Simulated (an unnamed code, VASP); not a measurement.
# Cross-check of PtS2 between VASP and the unnamed code

Wanted: the spread between two codes on one cell, functional and k mesh. The cell is taken from a series of runs on this material, whose earlier steps may have relaxed, scaled, displaced or heated it; both programs get it as it stands. Other levels of theory on this material are compared in a session of their own.

Method: plane waves, with VASP 6.6.1 beside it; PBE with D3(BJ), in the unnamed code.

## 1. Set-up

The cell holds 3 atoms: 1 Pt and 2 S. Cell: a = 3.541 Å, b = 3.541 Å, c = 28.600 Å, α = 90.0°, β = 90.0°, γ = 120.0°. Vacuum lies along c.

## 2. VASP: zone-centre phonons, PBE with D3(BJ)

Second derivatives magnify differences that forces hide, and they need a tight electronic threshold.

Lines of VASP's logs that name or quote its potential files are left out.

Input file INCAR:

```
SYSTEM = PtS2
PREC = Accurate
ENCUT = 500
EDIFF = 1E-08
NELM = 120
ISMEAR = 0
SIGMA = 0.01
LREAL = .FALSE.
ALGO = Normal
GGA = PE
IVDW = 12
NBANDS = 17
LASPH = .TRUE.
LORBIT = 11
LWAVE = .FALSE.
LCHARG = .FALSE.
ISIF = 2
LDIPOL = .TRUE.
IDIPOL = 3
DIPOL = 0.5 0.5 0.322
LVHAR = .TRUE.
IBRION = 6
NFREE = 2
POTIM = 0.015
NSW = 1
GGA_COMPAT = .FALSE.
EFERMI = MIDGAP
NELMDL = -8
KPAR = 2
```

Input file POSCAR:

```
PtS2
1.0
    3.5414714753      0.0000000000      0.0000000000
   -1.7707357377      3.0670042644      0.0000000000
    0.0000000000      0.0000000000     28.5999712000
Pt S
1 2
Direct
    0.0000000000      0.0000000000      0.3216786456
    0.3333333333      0.6666666667      0.3650994593
    0.6666666667      0.3333333333      0.2782578319
```

Input file KPOINTS:

```
Automatic mesh
0
Gamma
9 9 1
0 0 0
```

The projector-augmented-wave data sets are Pt and S (PBE family, release 64).

Started as:

```sh
> mpirun -np 2 vasp_std
```

Some long numbers in the logs are rounded to 6 decimals here.

What it wrote:

```text
[banner, memory and clock lines left out]
running    2 mpi-ranks, on    1 nodes
 distrk:  each k-point on    1 cores,    2 groups
 distr:  one band on    1 cores,    1 groups

 POSCAR found type information on POSCAR PtS
 POSCAR found :  2 types and       3 ions
 LDA part: xc-table for (Slater+PW92), standard interpolation
 POSCAR, INCAR and KPOINTS ok, starting setup
 FFT: planning ... GRIDC
 FFT: planning ... GRID_SOFT
 FFT: planning ... GRID
 WAVECAR not read
 entering main loop
       N       E                     dE             d eps       ncg     rms          rms(c)
DAV:   1     0.171723227718E+03    0.17172E+03   -0.70210E+03   408   0.895E+02
DAV:   2     0.261079903000E+01   -0.16911E+03   -0.16095E+03   631   0.168E+02
DAV:   3    -0.164809367931E+02   -0.19092E+02   -0.18978E+02   522   0.706E+01
DAV:   4    -0.168192540653E+02   -0.33832E+00   -0.33771E+00   533   0.112E+01
DAV:   5    -0.168278567993E+02   -0.86027E-02   -0.86005E-02   620   0.172E+00
DAV:   6    -0.168280827081E+02   -0.22591E-03   -0.22591E-03   543   0.251E-01
DAV:   7    -0.168280931063E+02   -0.10398E-04   -0.10398E-04   637   0.499E-02
DAV:   8    -0.168280936660E+02   -0.55976E-06   -0.55972E-06   551   0.104E-02    0.175E+01
DAV:   9    -0.156987484533E+02    0.11293E+01   -0.75536E+00   491   0.255E+01    0.114E+01
DAV:  10    -0.155209344061E+02    0.17781E+00   -0.20407E+00   459   0.143E+01    0.455E+00
DAV:  11    -0.154577587045E+02    0.63176E-01   -0.14966E-01   516   0.385E+00    0.975E-01
DAV:  12    -0.154522852376E+02    0.54735E-02   -0.34207E-02   512   0.160E+00    0.259E-01
DAV:  13    -0.154525230449E+02   -0.23781E-03   -0.22903E-03   547   0.339E-01    0.289E-01
DAV:  14    -0.154525273902E+02   -0.43453E-05   -0.22129E-05   677   0.317E-02    0.294E-01
[...]
DAV:  24    -0.154527386688E+02   -0.35771E-06   -0.20220E-07   598   0.239E-03    0.366E-03
DAV:  25    -0.154527391159E+02   -0.44713E-06   -0.47992E-08   544   0.108E-03    0.385E-04
DAV:  26    -0.154527394966E+02   -0.38071E-06   -0.34173E-09   372   0.387E-04    0.203E-04
DAV:  27    -0.154527400727E+02   -0.57609E-06   -0.40599E-09   347   0.320E-04    0.265E-04
DAV:  28    -0.154527403224E+02   -0.24969E-06   -0.39018E-09   390   0.457E-04    0.508E-04
DAV:  29    -0.154527404241E+02   -0.10168E-06   -0.18932E-09   428   0.212E-04    0.945E-05
DAV:  30    -0.154527404569E+02   -0.32843E-07   -0.75746E-10   440   0.175E-04    0.241E-04
DAV:  31    -0.154527404623E+02   -0.53487E-08    0.13627E-10   455   0.606E-05
   1 F= -.16280408E+02 E0= -.16280408E+02  d E =0.000000E+00
[... from here on, the cycles between the ionic steps are left out ...]
   2 F= -.16278442E+02 E0= -.16278442E+02  d E =0.000000E+00
   4 F= -.16278369E+02 E0= -.16278369E+02  d E =0.000000E+00
   5 F= -.16278367E+02 E0= -.16278367E+02  d E =0.000000E+00
   6 F= -.16279357E+02 E0= -.16279357E+02  d E =0.000000E+00
   7 F= -.16279357E+02 E0= -.16279357E+02  d E =0.000000E+00
   8 F= -.16278585E+02 E0= -.16278585E+02  d E =0.000000E+00
 Finite differences progress:
  Degree of freedom:   4/  4
  Displacement:        1/  2
  Total:               7/  8
 bond charge predicted
       N       E                     dE             d eps       ncg     rms          rms(c)
DAV:   1    -0.154483740267E+02    0.36031E-02   -0.95244E-01   408   0.511E+00    0.746E-01
DAV:   2    -0.154510647812E+02   -0.26908E-02   -0.33763E-02   506   0.118E+00    0.220E-01
DAV:   3    -0.154510544323E+02    0.10349E-04   -0.68404E-04   541   0.194E-01    0.150E-01
DAV:   4    -0.154510602434E+02   -0.58111E-05   -0.31625E-04   525   0.111E-01    0.388E-02
DAV:   5    -0.154510469686E+02    0.13275E-04   -0.15368E-04   499   0.770E-02    0.884E-03
DAV:   6    -0.154510455833E+02    0.13853E-05   -0.16978E-05   581   0.264E-02    0.158E-02
DAV:   7    -0.154510453843E+02    0.19895E-06   -0.20004E-06   510   0.854E-03    0.134E-02
DAV:   8    -0.154510455347E+02   -0.15040E-06   -0.21746E-07   569   0.270E-03    0.897E-03
DAV:   9    -0.154510462107E+02   -0.67595E-06   -0.81102E-07   516   0.452E-03    0.191E-03
DAV:  10    -0.154510465451E+02   -0.33442E-06   -0.60994E-08   546   0.156E-03    0.102E-03
DAV:  11    -0.154510472670E+02   -0.72188E-06   -0.37321E-08   451   0.748E-04    0.511E-04
DAV:  12    -0.154510478395E+02   -0.57253E-06   -0.28432E-08   447   0.644E-04    0.448E-04
DAV:  13    -0.154510486830E+02   -0.84347E-06   -0.66472E-08   460   0.714E-04    0.444E-04
DAV:  14    -0.154510490146E+02   -0.33161E-06   -0.18135E-08   439   0.384E-04    0.312E-04
DAV:  15    -0.154510491330E+02   -0.11843E-06   -0.44619E-09   432   0.220E-04    0.125E-04
DAV:  16    -0.154510492501E+02   -0.11703E-06   -0.65952E-09   420   0.190E-04    0.118E-04
DAV:  17    -0.154510492714E+02   -0.21367E-07   -0.39352E-10   452   0.764E-05    0.841E-05
DAV:  18    -0.154510492911E+02   -0.19678E-07   -0.30729E-10   431   0.664E-05    0.216E-05
DAV:  19    -0.154510493006E+02   -0.95329E-08    0.60113E-12   425   0.411E-05
   9 F= -.16279767E+02 E0= -.16279767E+02  d E =0.000000E+00
 Finite differences progress:
  Degree of freedom:   4/  4
  Displacement:        2/  2
  Total:               8/  8
```

Hardware: 2 MPI ranks of Intel Xeon 6975P-C (Granite Rapids), shared host.

From OUTCAR (step 2):

```text
ion  position               nearest neighbor table
   1  0.000  0.000  0.322-   2 2.39   3 2.39   2 2.39   3 2.39   2 2.39   3 2.39
   2  0.333  0.667  0.365-   1 2.39   1 2.39   1 2.39
   3  0.667  0.333  0.278-   1 2.39   1 2.39   1 2.39

  LATTYP: Found a hexagonal cell.
 ALAT       =     3.5414714753
 C/A-ratio  =     8.0757310625

 Subroutine GETGRP returns: Found 12 space group operations
 (whereof  6 operations were pure point group operations)

The static configuration has the point symmetry C_3v.
 The point group associated with its full space group is D_3d.

 Found     12 irreducible k-points:

   k-points           NKPTS =     12   k-points in BZ     NKDIM =     12   number of bands    NBANDS=     17

   dimension x,y,z NGX =    28 NGY =   28 NGZ =  210
   dimension x,y,z NGXF=    56 NGYF=   56 NGZF=  420

   ENCUT  =  500.0 eV  36.75 Ry    6.06 a.u.   6.46  6.46 52.14*2*pi/ulx,y,z

   NELECT =      22.0000    total number of electrons

 k-points in reciprocal lattice and weights: Automatic mesh
   0.00000000  0.00000000  0.00000000       0.012
   0.11111111  0.00000000  0.00000000       0.074
   0.22222222  0.00000000  0.00000000       0.074
   0.33333333  0.00000000  0.00000000       0.074
   0.44444444  0.00000000  0.00000000       0.074
   0.11111111  0.11111111  0.00000000       0.074
   0.22222222  0.11111111  0.00000000       0.148
   0.33333333  0.11111111  0.00000000       0.148
   0.44444444  0.11111111  0.00000000       0.074
   0.22222222  0.22222222  0.00000000       0.074
   0.33333333  0.22222222  0.00000000       0.148
   0.33333333  0.33333333  0.00000000       0.025

 Edisp (eV)   -0.82661

 dipolmoment           0.000000      0.000000     -0.000047 electrons x Angstroem

 average (electrostatic) potential at core
       1 -78.3855       2 -95.3789       3 -95.3561

 E-fermi :  -3.2844

 k-point     1 :       0.0000    0.0000    0.0000
  band No.  band energies     occupation
    ...
      7      -7.0749      2.00000
      8      -4.9977      2.00000
      9      -4.8729      2.00000
     10      -4.4238      2.00000
     11      -4.4238      2.00000
     12      -0.9111      0.00000
     13      -0.9111      0.00000
     14       1.2598      0.00000
     15       1.6114      0.00000
     16       2.0732      0.00000
    ...

 k-point     2 :       0.1111    0.0000    0.0000
  band No.  band energies     occupation
    ...
      7      -7.1943      2.00000
      8      -5.5727      2.00000
      9      -4.6521      2.00000
     10      -4.3597      2.00000
     11      -4.2077      2.00000
     12      -1.5988      0.00000
     13      -1.1056      0.00000
     14       1.6009      0.00000
     15       1.8792      0.00000
     16       2.4154      0.00000
    ...

 k-point     3 :       0.2222    0.0000    0.0000
  band No.  band energies     occupation
    ...
      7      -7.3564      2.00000
      8      -6.1372      2.00000
      9      -4.4620      2.00000
     10      -4.4540      2.00000
     11      -4.2881      2.00000
     12      -2.3611      0.00000
     13      -1.3425      0.00000
     14       2.2047      0.00000
     15       2.3960      0.00000
     16       2.6373      0.00000
    ...

 Edisp (eV)   -0.82872

  Total       0.00883     0.00883     0.11111    -0.00000     0.00000    -0.00000
  in kB       0.04553     0.04553     0.57307    -0.00000     0.00000    -0.00000
  external pressure =        0.22 kB  Pullay stress =        0.00 kB

  energy-cutoff  :      500.00
  volume of cell :      310.64
      direct lattice vectors                 reciprocal lattice vectors
     3.541471475  0.000000000  0.000000000     0.282368503  0.163025531  0.000000000
    -1.770735738  3.067004264  0.000000000     0.000000000  0.326051063  0.000000000
     0.000000000  0.000000000 28.599971200     0.000000000  0.000000000  0.034965070

 POSITION                                       TOTAL-FORCE (eV/Angst)
 -----------------------------------------------------------------------------------
      0.00000      0.00000      9.20000        -0.000000     -0.000000     -0.137978
     -0.00000      2.04467     10.42683         0.000000      0.000000      0.126725
      1.77074      1.02233      7.95817        -0.000000      0.000000      0.011253
 -----------------------------------------------------------------------------------
    total drift:                               -0.000000      0.000000      0.000096

  FREE ENERGIE OF THE ION-ELECTRON SYSTEM (eV)
  ---------------------------------------------------
  free  energy   TOTEN  =       -16.2797669258 eV

  energy  without entropy=      -16.2797669258  energy(sigma->0) =      -16.27976693

 Eigenvectors and eigenvalues of the dynamical matrix
 ----------------------------------------------------

   1 f  =    9.882336 THz    62.092550 2PiTHz  329.639254 cm-1    40.870040 meV
             X         Y         Z           dx          dy          dz
      0.000000  0.000000  9.200000    -0.000000   -0.000000   -0.000000
     -0.000000  2.044670 10.441834    -0.000000    0.000000   -0.707107
      1.770736  1.022335  7.958166     0.000000    0.000000    0.707107

   2 f  =    9.584755 THz    60.222790 2PiTHz  319.713005 cm-1    39.639343 meV
             X         Y         Z           dx          dy          dz
      0.000000  0.000000  9.200000    -0.000000   -0.000000    0.497314
     -0.000000  2.044670 10.441834    -0.000000    0.000000   -0.613465
      1.770736  1.022335  7.958166     0.000000    0.000000   -0.613465

   3 f  =    9.406151 THz    59.100593 2PiTHz  313.755440 cm-1    38.900699 meV
             X         Y         Z           dx          dy          dz
      0.000000  0.000000  9.200000     0.307153   -0.391450   -0.000000
     -0.000000  2.044670 10.441834    -0.378631    0.482546    0.000000
      1.770736  1.022335  7.958166    -0.378631    0.482546   -0.000000

   4 f  =    9.406151 THz    59.100593 2PiTHz  313.755440 cm-1    38.900699 meV
             X         Y         Z           dx          dy          dz
      0.000000  0.000000  9.200000    -0.391450   -0.307153   -0.000000
     -0.000000  2.044670 10.441834     0.482546    0.378631    0.000000
      1.770736  1.022335  7.958166     0.482546    0.378631    0.000000

   5 f  =    8.707812 THz    54.712794 2PiTHz  290.461328 cm-1    36.012599 meV
             X         Y         Z           dx          dy          dz
      0.000000  0.000000  9.200000     0.000000    0.000000    0.000000
     -0.000000  2.044670 10.441834     0.436499   -0.556299   -0.000000
      1.770736  1.022335  7.958166    -0.436499    0.556299   -0.000000

   6 f  =    8.707812 THz    54.712794 2PiTHz  290.461328 cm-1    36.012599 meV
             X         Y         Z           dx          dy          dz
      0.000000  0.000000  9.200000    -0.000000   -0.000000   -0.000000
     -0.000000  2.044670 10.441834    -0.556299   -0.436499    0.000000
      1.770736  1.022335  7.958166     0.556299    0.436499    0.000000

   7 f/i=    0.001000 THz     0.006284 2PiTHz    0.033362 cm-1     0.004136 meV
             X         Y         Z           dx          dy          dz
      0.000000  0.000000  9.200000     0.000000   -0.000000    0.867571
     -0.000000  2.044670 10.441834     0.000000   -0.000000    0.351654
      1.770736  1.022335  7.958166     0.000000   -0.000000    0.351654

   8 f/i=    0.001793 THz     0.011269 2PiTHz    0.059824 cm-1     0.007417 meV
             X         Y         Z           dx          dy          dz
      0.000000  0.000000  9.200000    -0.067019    0.864831    0.000000
     -0.000000  2.044670 10.441834    -0.027183    0.350783    0.000000
      1.770736  1.022335  7.958166    -0.027183    0.350783    0.000000

   9 f/i=    0.001793 THz     0.011269 2PiTHz    0.059824 cm-1     0.007417 meV
             X         Y         Z           dx          dy          dz
      0.000000  0.000000  9.200000     0.864831    0.067019   -0.000000
     -0.000000  2.044670 10.441834     0.350783    0.027183   -0.000000
      1.770736  1.022335  7.958166     0.350783    0.027183   -0.000000

 ELASTIC MODULI CONTR FROM IONIC RELAXATION (kBar)
 Direction    XX          YY          ZZ          XY          YZ          ZX
 --------------------------------------------------------------------------------
 XX        -174.7732    -86.2352   -163.3610      0.0000     83.7250     -0.0000
 YY         -86.2352   -174.7732   -163.3610      0.0000    -83.7250      0.0000
 ZZ        -163.3610   -163.3610   -204.4900      0.0000      0.0000      0.0000
 XY           0.0000      0.0000      0.0000    -44.2690      0.0000     83.7252
 YZ          83.7250    -83.7250      0.0000      0.0000   -158.3472      0.0000
 ZX          -0.0000      0.0000      0.0000     83.7252      0.0000   -158.3480
 --------------------------------------------------------------------------------

 vacuum level on the upper side and lower side of the slab         2.154         2.155

 total charge
# of ion       s       p       d       tot
------------------------------------------
    1        0.696   0.788   7.971   9.455
    2        1.358   2.283   0.000   3.641
    3        1.358   2.283   0.000   3.641
--------------------------------------------------
tot          3.413   5.353   7.971  16.737

[... 3 further parts left out ...]
```

CONTCAR:

```
PtS2
   1.00000000000000
     3.5414714752999998    0.0000000000000000    0.0000000000000000
    -1.7707357376999999    3.0670042644000000    0.0000000000000000
     0.0000000000000000    0.0000000000000000   28.5999711999999988
  Pt              S
     1     2
Direct
     0.0000000000000000    0.0000000000000000    0.3216786456000023
     0.3333333332999970    0.6666666667000030    0.3645749832473787
     0.6666666667000030    0.3333333332999970    0.2782578318999995
```

The last energy, forces, stress and levels in OUTCAR belong to the last displaced cell, not to the cell of POSCAR.

Levels, forces or a CONTCAR printed for this step are those of its last displaced cell, not of the structure at rest.

[end of part 1 of 2]

[Lines on the potential files, build, host, timing and source positions are cut from VASP's logs without a mark.]

[Logs are printed without paths, hosts, clocks, repeated set-up lines and the standing remarks that a program may print on its own settings, such as how far it seeks lower states.]

[Hosts, paths, dates, database ids (printed as entryN), source tags and the programs' standing remarks are cut or masked in the printed files.]

[VASP runs that did not converge can be left out without a line of their own.]
